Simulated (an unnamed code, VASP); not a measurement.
# HfTeSe: VASP beside the unnamed code

Wanted: the spread between two codes on one cell, functional and k mesh. Of the first pair: The structure shown is the start of the unnamed-code relaxation below; VASP solves that cell, so the two are compared at the walk's first step.

Program: the unnamed code. Level of theory: plane waves, with VASP 6.6.1 beside it; single point at PBEsol. Results are calculated unless marked as measured.

### Step 1. Starting point

The cell holds 3 atoms: 1 Hf, 1 Se and 1 Te. Cell: a = 3.720 Å, b = 3.720 Å, c = 30.000 Å, α = 90.0°, β = 90.0°, γ = 120.0°. Vacuum lies along c. The height across the vacuum is the one that the program set for its solve, not the one typed.

### Step 2. The unnamed code: relaxation, PBEsol

The unnamed code runs on its PAW soft_1 files.

The two programs are compared at the cell with which this relaxation starts, whose forces are those of its first step.

File input.yaml:

```yaml
crystal:
  lattice:
    - [3.72, 0.0, 0.0]
    - [-1.86, 3.22161, 0.0]
    - [0.0, 0.0, 20.0]
  atoms:
    - { symbol: Hf, position: [0.0, 0.0, 0.5] }
    - { symbol: Se, position: [0.333333, 0.666667, 0.575] }
    - { symbol: Te, position: [0.666667, 0.333333, 0.42] }
  periodic: [true, true, false]
kpoints:
  mp_grid: { grid: [6, 6, 1] }
hamiltonian:
  xc: pbesol
  pseudopotentials: { kind: paw, paw: { folder: soft_1 }, xc_functional: pbe }
scf:
  occupations: { method: gaussian, width: 0.1 }
output:
  forces: true
  stress: true
  eigenvalues: true
relax:
  adjacent_minimum: "off"
  f_tol: 0.05
  max_steps: 80
  cell: { stress_2d_tol: 0.02 }
```

Command:

```console
dft run input.yaml --threads 4 --pin off --max-ram 16384MiB --backend cpu --events-out ev --progress --plain --runs-dir out
```

Some long numbers in the logs are rounded to 6 decimals here.

What it wrote:

```text
Warning: crystal.periodic: the lattice vector that does not repeat stood 0.000° off the slab's normal, 20.000 Å along it as the deck builds it. The run solves the slab on a vector along the normal, 30.000 Å long, with every atom where it was (on the deck's vector they left 16.90 Å outside them, and the widest stretch free of ions among them is 1.60 Å). A fractional position that the run reports is one of the run's ce [...]
Warning: the atoms were moved onto the symmetric positions of the space group found under crystal.symmetry.tolerance 1.0e-5 (fractional; no operation is sought that the atoms, as they stand in a round, miss by more than twice it, and no atom is moved by as much as it), and the run uses the moved positions. Before a round's move an operation carried an atom to 3.72e-6 Å from where it should land, the largest such dist [...]
The last accepted step is kept in <dir> (removed where the run ends without a failure and the disk answers)
[...]
SCF iter   8: F=—  HF=-27927.707991 eV  |F-HF|=—  |Δ(HF+E_count)|=   6.36e-9  Δρ=1.45e-6  dr2=4.90e-9  ethr=1.02e-10  ⟨swp⟩=3.0  Hψ=525  notcnv=0
SCF iter   9: F=—  HF=-27927.707991 eV  |F-HF|=—  |Δ(HF+E_count)|=   2.35e-8  Δρ=4.71e-7  dr2=1.22e-9  ethr=8.44e-12  ⟨swp⟩=3.0  Hψ=485  notcnv=0
SCF iter  10: F=—  HF=-27927.707991 eV  |F-HF|=—  |Δ(HF+E_count)|=  9.09e-11  Δρ=1.28e-7  dr2=5.35e-11  ethr=2.10e-12  ⟨swp⟩=3.0  Hψ=461  notcnv=0
SCF iter  11: F=—  HF=-27927.707991 eV  |F-HF|=—  |Δ(HF+E_count)|=   2.33e-9  Δρ=3.66e-8  dr2=3.76e-12  ethr=1.00e-12  ⟨swp⟩=1.9  Hψ=321  notcnv=0
SCF iter  12: F=-27927.707991 eV  HF=-27927.707991 eV  |F-HF|=2.55e-11  |Δ(HF+E_count)|=  1.82e-10  Δρ=8.26e-9  dr2=2.06e-13  ethr=1.00e-12  ⟨swp⟩=11.9  Hψ=1636  notcnv=0
SCF 4 converged in 12 iterations: F = -27927.707991 eV  dr2 = 2.06e-13
relax step   4: F+E_penalty+E_count = -27927.70799060 eV  Δ(F+E_penalty+E_count) = -2.523e-2 eV  max|allowed force component| = 2.151e-2 eV/Å  Δτ_max = 0.0294 Å  P = +0.146 N/m  Ω = 370.603 Å³  energy of the carried Pulay correction = -6.184e-4 eV  fix = [c, alpha, beta]  reactions: c +0.000 N/m  (12 SCF iters, accepted)
[...]
relax step   5: F+E_penalty+E_count = -27927.70819788 eV  Δ(F+E_penalty+E_count) = -2.073e-4 eV  max|allowed force component| = 9.334e-3 eV/Å  Δτ_max = 0.0057 Å  P = +0.019 N/m  Ω = 372.126 Å³  energy of the carried Pulay correction = -7.020e-4 eV  fix = [c, alpha, beta]  reactions: c +0.000 N/m  (5 SCF iters, dr2 threshold 3.11e-8 eV, accepted)
[...]
relax step   6: F+E_penalty+E_count = -27927.70881855 eV  Δ(F+E_penalty+E_count) = -6.207e-4 eV  max|allowed force component| = 9.019e-3 eV/Å  Δτ_max = 0.0000 Å  P = +0.016 N/m  Ω = 372.126 Å³  fix = [c, alpha, beta]  reactions: c +0.000 N/m  stress off target by 1.58e-2 N/m on what of the cell is left free  SCF on the basis re-selected at this cell (its energy is not comparable with the rows above)  (9 SCF iters)
basis re-selected at this cell: Δ(F+E_penalty+E_count) = -6.207e-4 eV, ΔP = -0.003 N/m vs the last step (what re-selecting the basis moved, of the pressure what is left beyond the Pulay correction that the steps carried, after the strain that the cell walked since its last selection, with what the two solves' SCF thresholds leave and, on support functions, any second-order correction that the steps lacked; it is no measure of the basis error at this ecutwfc). The dense FFT grid was sized anew with the basis: this SCF ran on 27×27×216 points, the steps before it on 25×25×216, so part of this shift can come from that change (see relax.cell in the input reference). [rest of the remark cut]
SCF converged after 9 iterations
Free energy (F): -27927.708819 eV
Harris-Foulkes:  -27927.708819 eV  (|F-HF|=1.78e-9)
Internal energy: -27927.703178 eV  (E = F + TS)
E sigma→0 (E₀):  -27927.705998 eV
Entropy (-TS):   -0.005640 eV (-1.880 meV/atom)
Fermi energy:    -4.806443 eV
--- Per-component energies (eV) ---
  E_band       = -1694.206249
  E_kinetic    = 690.438720
  E_local      = -157616.175055  (includes V_loc(G=0)·N_el)
  E_nonlocal   = -217.207968
  E_hartree    = 78271.552273
  E_xc         = -469.924560
  E_vxc        = -445.874084  (∫ρ·V_xc dr)
  E_paw        = -14257.010669  (= ΣΔE_a)
  E_vpaw       = -648.491979  (= ΣTr[D̂ρ^β])
  E_aug_tail   = -0.000188  (compensation charges beyond the density's cutoff)
  E_ewald      = 65667.989949
  E_core_change = 2.634319  (= ΣΔE_core)
  E_smearing   = -0.005640  (= −TS)
  E_closure    = -0.000000  (closes the sum)
  Σ components = -27927.708819   (vs F -27927.708819, Δ=0.00e0)
--- Forces (eV/Å), atoms counted from 1 ---
  atom   1  Hf    -0.00000000    -0.00000000     0.00294357
  atom   2  Se     0.00000000    -0.00000000     0.00607548
  atom   3  Te     0.00000000     0.00000000    -0.00901909
  max |Σ_I F_I| component: 3.57e-8 eV/Å
--- 2D stress c σ (N/m, compression-positive) ---
        0.015797      -0.000000       0.000000
        0.000000       0.015797      -0.000000
        0.000000      -0.000000       0.000000
  P = ½ c Tr σ = 0.0158 N/m
--- Band table (eV; the first three rows and the last of 7) ---
  k-point 0: bands = ["-67.6250", "-52.4417", "-52.4417", "-52.4335", "-52.4335", "-52.4331", "-41.1163", "-41.1163", "-41.0855", "-41.0855", "-41.0700", "-36.2485", "-36.2096", "-36.2096", "-18.4953", "-17.5819", "-17.5576", "-17.5523", "-17.5523", "-17.5473", "-17.5472", "-17.5472", "-16.3878", "-9.7793", "-7.6131", "-7.6131", "-6.6429", "-4.4603", "-4.4603", "-3.8389", "-3.8389", "-3.5548", "-1.2602", "-0.3473", "-0.3473"]
  k-point 1: bands = ["-67.6242", "-52.4417", "-52.4416", "-52.4335", "-52.4334", "-52.4330", "-41.1164", "-41.1142", "-41.0863", "-41.0857", "-41.0689", "-36.2429", "-36.2388", "-36.2164", "-18.3127", "-17.5797", "-17.5615", "-17.5602", "-17.5506", "-17.5504", "-17.5474", "-17.5112", "-16.2195", "-9.4414", "-8.3721", "-7.5515", "-6.5920", "-6.1074", "-5.3127", "-4.0481", "-2.9408", "-2.9015", "-1.4090 (-1.4090°)", "-0.5054", "-0.2426"]
  k-point 2: bands = ["-67.6225", "-52.4415", "-52.4415", "-52.4336", "-52.4332", "-52.4328", "-41.1168", "-41.1100", "-41.0881", "-41.0860", "-41.0666", "-36.3031", "-36.2302", "-36.2250", "-17.9771", "-17.5756", "-17.5692", "-17.5568", "-17.5532", "-17.5492", "-17.5452", "-17.4513", "-15.7318", "-9.5416", "-8.6829", "-8.1310", "-7.5871", "-6.5430", "-5.8109", "-4.6622", "-2.3507", "-2.3338", "-0.7058", "-0.2881", "-0.0482"]
  k-point 6: bands = ["-67.6213", "-52.4416", "-52.4413", "-52.4334", "-52.4333", "-52.4327", "-41.1129", "-41.1108", "-41.0885", "-41.0871", "-41.0652", "-36.2978", "-36.2919", "-36.2136", "-17.7853", "-17.5749", "-17.5721", "-17.5571", "-17.5538", "-17.5519", "-17.5467", "-17.3545", "-15.1907", "-9.3779", "-9.1121", "-8.7414", "-7.6075", "-7.4909", "-7.1623", "-3.0860", "-2.7144", "-2.6626", "-0.7532", "-0.1471", "0.3544"]
  ° read free of the cell's end (the report's vacuum.weakly_bound_levels)
--- Relaxed structure (5 steps of the walk, 4 accepted, 1 SCFs on fresh bases) ---
  F+E_penalty+E_count = -27927.70881855 eV   max|allowed force component| = 9.019e-3 eV/Å   (the final SCF, on the basis selected at the relaxed cell)
  cell:  # Å, volume = 372.1260 Å³
    - [3.784592, 4.780940252447248e-18, 0]
    - [-1.892296, 3.277553, 0]
    - [0, 0, 30.0]
  atoms:
    - { symbol: Hf, position: [0, 0, 0.336499] }
    - { symbol: Se, position: [0.333333, 0.666667, 0.386020] }
    - { symbol: Te, position: [0.666667, 0.333333, 0.274147] }
```

Run time: 9.9 s. Hardware: 4 threads of Intel Xeon 6975P-C (Granite Rapids), shared host; peak memory 0.8 GiB.

### Step 3. VASP: single point, PBEsol, start cell, pair 1

The same cell, functional, mesh and smearing now go to VASP, with its own data sets.

Lines of VASP's logs that name or quote its potential files are left out.

File INCAR:

```
SYSTEM = HfTeSe
PREC = Accurate
ENCUT = 400
EDIFF = 1E-06
NELM = 120
ISMEAR = 0
SIGMA = 0.1
LREAL = .FALSE.
ALGO = Normal
GGA = PS
NBANDS = 17
LASPH = .TRUE.
LORBIT = 11
LWAVE = .FALSE.
LCHARG = .FALSE.
ISIF = 2
LDIPOL = .TRUE.
IDIPOL = 3
DIPOL = 0.5 0.5 0.332
LVHAR = .TRUE.
GGA_COMPAT = .FALSE.
NELMDL = -8
KPAR = 2
```

File POSCAR:

```
HfTeSe
1.0
    3.7199970000      0.0000000000      0.0000000000
   -1.8599990000      3.2216120000      0.0000000000
    0.0000000000      0.0000000000     30.0000000000
Hf Se Te
1 1 1
Direct
    0.0000000000      0.0000000000      0.3333333333
    0.3333335264      0.6666668736      0.3833333333
    0.6666668976      0.3333334368      0.2800000000
```

File KPOINTS:

```
Automatic mesh
0
Gamma
6 6 1
0 0 0
```

The projector-augmented-wave data sets are Hf_pv, Se and Te (PBE family, release 64).

Command:

```console
mpirun -np 2 vasp_std
```

What it wrote:

```text
[banner, memory and clock lines left out]
running    2 mpi-ranks, on    1 nodes
 distrk:  each k-point on    1 cores,    2 groups
 distr:  one band on    1 cores,    1 groups

 POSCAR found type information on POSCAR HfSeTe
 POSCAR found :  3 types and       3 ions
|                                                                             |
|               ----> ADVICE to this user running VASP <----                  |
|                                                                             |
|     You enforced a specific xc type in the INCAR file but a different       |
|     [... a line on the potential file left out ...]
|     I HOPE YOU KNOW WHAT YOU ARE DOING!                                     |
|                                                                             |

 LDA part: xc-table for (Slater+PW92), standard interpolation
 POSCAR, INCAR and KPOINTS ok, starting setup
 FFT: planning ... GRIDC
 FFT: planning ... GRID_SOFT
 FFT: planning ... GRID
 WAVECAR not read
 entering main loop
       N       E                     dE             d eps       ncg     rms          rms(c)
DAV:   1     0.992854050749E+02    0.99285E+02   -0.81434E+03   294   0.738E+02
DAV:   2    -0.104713788098E+02   -0.10976E+03   -0.10842E+03   296   0.154E+02
DAV:   3    -0.212302747608E+02   -0.10759E+02   -0.10663E+02   347   0.488E+01
DAV:   4    -0.214395866228E+02   -0.20931E+00   -0.20906E+00   346   0.796E+00
DAV:   5    -0.214415220419E+02   -0.19354E-02   -0.19352E-02   339   0.671E-01
DAV:   6    -0.214415970700E+02   -0.75028E-04   -0.75028E-04   362   0.110E-01
DAV:   7    -0.214415975433E+02   -0.47331E-06   -0.47296E-06   356   0.911E-03
DAV:   8    -0.214415975509E+02   -0.76013E-08   -0.77744E-08   242   0.125E-03    0.566E+01
DAV:   9    -0.206142642067E+02    0.82733E+00   -0.19902E+00   291   0.714E+00    0.377E+01
DAV:  10    -0.205261574627E+02    0.88107E-01   -0.11621E+00   301   0.597E+00    0.574E+00
DAV:  11    -0.204968098653E+02    0.29348E-01   -0.14397E-01   296   0.225E+00    0.148E+00
DAV:  12    -0.204949836212E+02    0.18262E-02   -0.13986E-02   330   0.686E-01    0.429E-01
DAV:  13    -0.204948514017E+02    0.13222E-03   -0.15163E-03   322   0.206E-01    0.218E-01
DAV:  14    -0.204946650102E+02    0.18639E-03   -0.56397E-04   330   0.114E-01    0.941E-02
[...]
DAV:  20    -0.204956690529E+02   -0.44578E-04   -0.61457E-07   247   0.431E-03    0.225E-03
DAV:  21    -0.204957012742E+02   -0.32221E-04   -0.67757E-07   233   0.299E-03    0.139E-03
DAV:  22    -0.204957184254E+02   -0.17151E-04   -0.15132E-06   244   0.294E-03    0.236E-03
DAV:  23    -0.204957343731E+02   -0.15948E-04   -0.53823E-07   227   0.182E-03    0.823E-04
DAV:  24    -0.204957406308E+02   -0.62577E-05   -0.19673E-07   242   0.955E-04    0.684E-04
DAV:  25    -0.204957438592E+02   -0.32284E-05   -0.52667E-08   251   0.494E-04    0.187E-04
DAV:  26    -0.204957459800E+02   -0.21208E-05   -0.47251E-08   226   0.413E-04    0.181E-04
DAV:  27    -0.204957467831E+02   -0.80311E-06   -0.81763E-09   237   0.259E-04
   1 F= -.20495747E+02 E0= -.20491889E+02  d E =-.771458E-02
```

Parts of OUTCAR (step 3):

```text
ion  position               nearest neighbor table
   1  0.000  0.000  0.333-   2 2.62   2 2.62   2 2.62   3 2.68   3 2.68   3 2.68
   2  0.333  0.667  0.383-   1 2.62   1 2.62   1 2.62
   3  0.667  0.333  0.280-   1 2.68   1 2.68   1 2.68

  LATTYP: Found a hexagonal cell.
 ALAT       =     3.7199970000
 C/A-ratio  =     8.0645226327

 Subroutine GETGRP returns: Found  6 space group operations
 (whereof  6 operations were pure point group operations)

The static configuration has the point symmetry C_3v.

 Found      7 irreducible k-points:

   k-points           NKPTS =      7   k-points in BZ     NKDIM =      7   number of bands    NBANDS=     17

   dimension x,y,z NGX =    24 NGY =   24 NGZ =  196
   dimension x,y,z NGXF=    48 NGYF=   48 NGZF=  392

   ENCUT  =  400.0 eV  29.40 Ry    5.42 a.u.   6.07  6.07 48.92*2*pi/ulx,y,z

   NELECT =      22.0000    total number of electrons

 k-points in reciprocal lattice and weights: Automatic mesh
   0.00000000  0.00000000  0.00000000       0.028
   0.16666667 -0.00000000  0.00000000       0.167
   0.33333333 -0.00000000  0.00000000       0.167
   0.50000000  0.00000000  0.00000000       0.083
   0.16666667  0.16666667  0.00000000       0.167
   0.33333333  0.16666667  0.00000000       0.333
   0.33333333  0.33333333  0.00000000       0.056

 dipolmoment           0.000000      0.000000      0.027458 electrons x Angstroem

 average (electrostatic) potential at core
       1 -45.2701       2 -60.6669       3 -96.6026

 E-fermi :  -2.6991

 k-point     1 :       0.0000    0.0000    0.0000
  band No.  band energies     occupation
    ...
      5     -14.6700      2.00000
      6      -7.8684      2.00000
      7      -5.7504      2.00000
      8      -5.7504      2.00000
      9      -4.3331      2.00000
     10      -2.5884      0.11736
     11      -2.5884      0.11735
     12      -1.8522      0.00000
     13      -1.8522      0.00000
     14      -1.3569      0.00000
    ...

 k-point     2 :       0.1667   -0.0000    0.0000
  band No.  band energies     occupation
    ...
      7      -6.5051      2.00000
      8      -5.6150      2.00000
      9      -4.7715      2.00000
     10      -3.7711      2.00000
     11      -3.5843      2.00000
     12      -1.9971      0.00000
     13      -0.7914      0.00000
     14      -0.6051      0.00000
     15       1.0818      0.00000
     16       1.9627      0.00000
    ...

 k-point     3 :       0.3333   -0.0000    0.0000
  band No.  band energies     occupation
    ...
      7      -6.8713      2.00000
      8      -6.2167      2.00000
      9      -5.5631      2.00000
     10      -4.2623      2.00000
     11      -4.1288      2.00000
     12      -2.5771      0.08438
     13      -0.1350      0.00000
     14       0.0680      0.00000
     15       1.6750      0.00000
     16       2.3517      0.00000
    ...

  Total        4.6766832      4.6766835      6.2556934     -0.0000007      0.0000000      0.0000000
  in kB       20.8406594     20.8406606     27.8771878     -0.0000032      0.0000000      0.0000000
  external PRESSURE =      23.1861693 kB  Pullay stress =       0.0000000 kB

  energy-cutoff  :      400.00
  volume of cell :      359.53
      direct lattice vectors                 reciprocal lattice vectors
     3.719997000  0.000000000  0.000000000     0.268817421  0.155201848  0.000000000
    -1.859999000  3.221612000  0.000000000     0.000000000  0.310403612  0.000000000
     0.000000000  0.000000000 30.000000000     0.000000000  0.000000000  0.033333333

 POSITION                                       TOTAL-FORCE (eV/Angst)
 -----------------------------------------------------------------------------------
      0.00000      0.00000     10.00000        -0.000000      0.000000      2.626176
     -0.00000      2.14774     11.50000        -0.000000      0.000000      0.670987
      1.86000      1.07387      8.40000         0.000000      0.000000     -3.297163
 -----------------------------------------------------------------------------------
    total drift:                               -0.000302     -0.000330      0.000934

  FREE ENERGIE OF THE ION-ELECTRON SYSTEM (eV)
  ---------------------------------------------------
  free  energy   TOTEN  =       -20.4957467831 eV

  energy  without entropy=      -20.4880322050  energy(sigma->0) =      -20.49188949

 vacuum level on the upper side and lower side of the slab         2.350         1.935

 total charge
# of ion       s       p       d       tot
------------------------------------------
    1        0.329   6.558   1.659   8.546
    2        1.462   2.425   0.034   3.921
    3        1.374   2.172   0.050   3.596
--------------------------------------------------
tot          3.165  11.155   1.744  16.063

[... 3 further parts left out ...]
```

The run ends at a pressure of 2.32 GPa, with forces up to 3.3 eV/Å.

### Step 4. Side by side

Known differences besides the potentials themselves: the unnamed code cuts the interaction across the vacuum, VASP repeats the sheet with a dipole correction; the data sets hold 58 valence electrons in the unnamed code (on its PAW soft_1 files) and 22 in VASP; the unnamed code makes its cores anew for this functional, VASP keeps those of its PBE data sets; the unnamed code takes its cutoff from its data sets, VASP runs at 400 eV. Total energies have different zeros and are not compared.

Forces (eV/Å; atoms numbered as in POSCAR):

| atom | unnamed code x, y, z | VASP x, y, z |
| --- | --- | --- |
| Hf1 | 0.000, 0.000, 2.608 | 0.000, 0.000, 2.626 |
| Se2 | 0.000, 0.000, 0.688 | 0.000, 0.000, 0.671 |
| Te3 | 0.000, 0.000, -3.296 | 0.000, 0.000, -3.297 |

The forces differ by 8.2 meV/Å r.m.s., which is 0.6 % of the r.m.s. force of 1.423 eV/Å (both taken over all components). With vacuum in the cell, a pressure given here is an average over mostly empty space and none of the material.

### Step 5. The unnamed code: relaxation, PBEsol

The two programs are compared at the cell with which this relaxation starts, whose forces are those of its first step.

The structure compared here is the start of the unnamed-code relaxation; VASP solves that cell, so the two are compared at the walk's first step.

input.yaml, the sections that differ from step 2:

```yaml
crystal:
  lattice:
    - [3.7845917229, 0.0, 0.0]
    - [-1.8922958615, 3.277552575, 0.0]
    - [0.0, 0.0, 30.0]
  atoms:
    - { symbol: Hf, position: [0.0, 0.0, 0.336499091] }
    - { symbol: Se, position: [0.3333333333, 0.6666666667, 0.3860201942] }
    - { symbol: Te, position: [0.6666666667, 0.3333333333, 0.2741473815] }
  periodic: [true, true, false]
kpoints:
  mp_grid: { grid: [12, 12, 1] }
relax:
  adjacent_minimum: "off"
  f_tol: 0.005
  max_steps: 80
  cell: { stress_2d_tol: 0.02 }
# hamiltonian, scf, output: as in step 2
```

Command:

```console
dft run input.yaml --threads 4 --pin off --max-ram 16384MiB --backend cpu --events-out ev --progress --plain --runs-dir out
```

What it wrote:

```text
[...]
Crystal: 3 atoms, lattice volume = 372.126 Å³
Basis set: ecut = 420 eV, 7265 PW (Γ), exchange–correlation on 54×54×432 points (8 copies of the dense FFT grid, shifted against one another)
Bands: 35, of which v1, the nominal top of the filled ones, is band 29 counted from 1 (28 counted from 0)
Symmetry: 6 space group operations
[...]
k-points: 19 of 144 (time reversal used)
[...]
° read free of the cell's end (the report's vacuum.weakly_bound_levels)
--- Relaxed structure (4 steps of the walk, 4 accepted, 1 SCFs on fresh bases) ---
[...]
cell:  # Å, volume = 374.0060 Å³
    - [3.794140, 2.894040105775539e-11, 0]
    - [-1.897070, 3.285821, 0]
    - [0, 0, 30.0]
  atoms:
    - { symbol: Hf, position: [0, 0, 0.336454] }
    - { symbol: Se, position: [0.333333, 0.666667, 0.385833] }
    - { symbol: Te, position: [0.666667, 0.333333, 0.274380] }
[key lines of the parts left out:]
SCF converged after 8 iterations
Free energy (F): -27927.726117 eV
Fermi energy:    -4.815664 eV
P = ½ c Tr σ = 0.0045 N/m
```

Wall time 17 s (4 threads of Intel Xeon 6975P-C (Granite Rapids), shared host); peak memory 0.88 GiB.

(Part 1 of 2 ends here.)

[Lines on the potential files, build, host, timing and source positions are cut from VASP's logs without a mark.]

[Logs are printed without paths, hosts, clocks, repeated set-up lines and the standing remarks that a program may print on its own settings, such as how far it seeks lower states.]

[Hosts, paths, dates, database ids (printed as entryN), source tags and the programs' standing remarks are cut or masked in the printed files.]
